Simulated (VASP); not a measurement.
The system is Sc.

```xyz
4
Lattice="4.6400 0.0000 0.0000 0.0000 4.6400 0.0000 0.0000 0.0000 4.6400" Properties=species:S:1:pos:R:3 pbc="T T T"
Sc    0.0000    0.0000    0.0000
Sc    0.0000    2.3200    2.3200
Sc    2.3200    0.0000    2.3200
Sc    2.3200    2.3200    0.0000
```

```yaml
Program: VASP 6.6.1
Task: relaxation of volume and atoms at fixed shape
Functional: LDA
Potentials_or_basis: VASP PAW LDA potentials, release 64 (Sc_sv)
Cutoff: 600 eV
k_mesh: 4 × 4 × 4
Occupations: fermi-dirac, width 0.1 eV
Spin: no spin polarisation
```

At the start: pressure -5.0 GPa; volume 24.97 Å³/atom.

Problem. How do energy, volume and symmetry change on relaxing?

Solution. Over 3 steps the energy falls by 41.2 meV/atom and the volume is 22.53 Å³/atom (-9.8 %); space group Fm-3m (No. 225, to 0.05 Å).

The path:
| step | energy change (eV) | largest force (eV/Å) | pressure (GPa) | volume (Å³) |
| --- | --- | --- | --- | --- |
| 1 | 0.0000 | 0.0000 | -5.04 | 99.90 |
| 2 | -0.1622 | 0.0000 | 0.76 | 88.97 |
| 3 | -0.1650 | 0.0000 | 0.01 | 90.10 |

Final structure:
```
CELL_PARAMETERS angstrom
4.48307 0.00000 0.00000
0.00000 4.48307 0.00000
0.00000 0.00000 4.48307
ATOMIC_POSITIONS crystal
Sc 0.00000 0.00000 0.00000
Sc 0.00000 0.50000 0.50000
Sc 0.50000 0.00000 0.50000
Sc 0.50000 0.50000 0.00000
```

The LDA cell relaxation behind this (4 atoms in its input) needed 54 s of wall time on one MPI rank of AMD EPYC 7R43 (Zen 3). Launch command: `mpirun -np 1 vasp_std > vasp.out`. The host was shared with other jobs.

Refining the calculation:

There is a warning in the output of the VASP run above:

```
Your highest band is occupied at some k-points! Unless you are
performing a calculation for an insulator or semiconductor, without
unoccupied bands, you have included TOO FEW BANDS!! Please increase
the parameter NBANDS in file INCAR to ensure that the highest band
is unoccupied at all k-points. It is always recommended to include
a few unoccupied bands to accelerate the convergence of
molecular-dynamics runs (even for insulators or semiconductors),
since the presence of unoccupied bands improves wavefunction
prediction and helps to suppress 'band-crossings'.
```

With 26 bands the highest one wasn't always empty. A run without an empty band can't tell whether further states should be occupied, and if they should, its results are off.

The run was repeated with this line in the INCAR, and nothing else changed:

```
NBANDS = 37
```

The warning no longer appears.

|  | first run | second run |
| --- | --- | --- |
| relaxed volume per atom (Å³) | 22.53 | 22.53 |
| relaxed length of the first cell vector (Å) | 4.483 | 4.483 |

Here the values hardly move, which could only be known by checking.

Both runs used VASP 6.6.1, the later one in a build with local bug fixes. The second took 91 s on one core of an Intel Xeon Platinum 8375C, on a shared host.
